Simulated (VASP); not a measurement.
# MgO: single point with LDA

Crystal: MgO.

```xyz
2
Lattice="0.0000 2.0438 2.0438 2.0438 0.0000 2.0438 2.0438 2.0438 0.0000" Properties=species:S:1:pos:R:3 pbc="T T T"
Mg    0.0000    0.0000    0.0000
O     2.0438    2.0438    2.0438
```

```
Program             : VASP 6.6.1
Task                : single point
Functional          : LDA
Potentials or basis : VASP PAW LDA potentials, release 64 (Mg_sv, O)
Cutoff              : 600 eV
k mesh              : 10 × 10 × 10
Occupations         : gaussian, width 0.01 eV
Spin                : no spin polarisation
```

```json
{"Pressure": "10.6 GPa", "Band gap on the k mesh": "5.61 eV, direct"}
```

Levels at points of the mesh, in eV from the valence-band top:
```csv
k point,band 6,band 7,band 8,band 9,band 10,band 11
"(0.00, 0.00, 0.00)",0.00,0.00,0.00,5.61,16.01,16.01
"(0.50, 0.00, 0.00)",-5.10,-0.78,-0.78,8.31,13.45,16.93
"(0.50, 0.50, 0.00)",-4.50,-1.49,-1.49,8.96,10.76,13.86
```

Run time: 4 s on 1 thread of Intel(R) Xeon(R) 6975P-C (Granite Rapids), on a shared host, peak memory 0.13 GiB.

Caveat: the cutoff is under 1.25 times the usual one of these potentials, so pressure, stress and relaxed cells hold a basis-set (Pulay) error.

Checking the settings:

There is a fault in the input of the VASP run above. ENCUT = 600 eV leaves little margin over the default cutoff (ENMAX) of the Mg_sv potential. An incomplete basis shows most in the stress, where it acts as a false pressure (Pulay stress), and so also in a relaxed cell. The usual choice for stresses is about 1.3 times the largest ENMAX.

The run was repeated with this line in the INCAR, and nothing else changed:

```
ENCUT = 650
```

|  | first run | second run |
| --- | --- | --- |
| pressure (GPa) | 10.58 | 10.16 |
| gap on the k mesh (eV) | 5.61 | 5.60 |

With the change the pressure falls by 0.42 GPa. As far as this setting goes, the second run's values are the better ones. The other settings and the input cell are as before, and weren't tested.

Both runs used VASP 6.6.1, the later one in a build with local bug fixes that don't change this comparison. The second took 8.5 s on one core of an Intel Xeon Platinum 8375C, on a shared host.

The run was started with:

```sh
cat potpaw_LDA.64/Mg_sv/POTCAR potpaw_LDA.64/O/POTCAR > POTCAR
mpirun -np 1 vasp_std > vasp.out
```
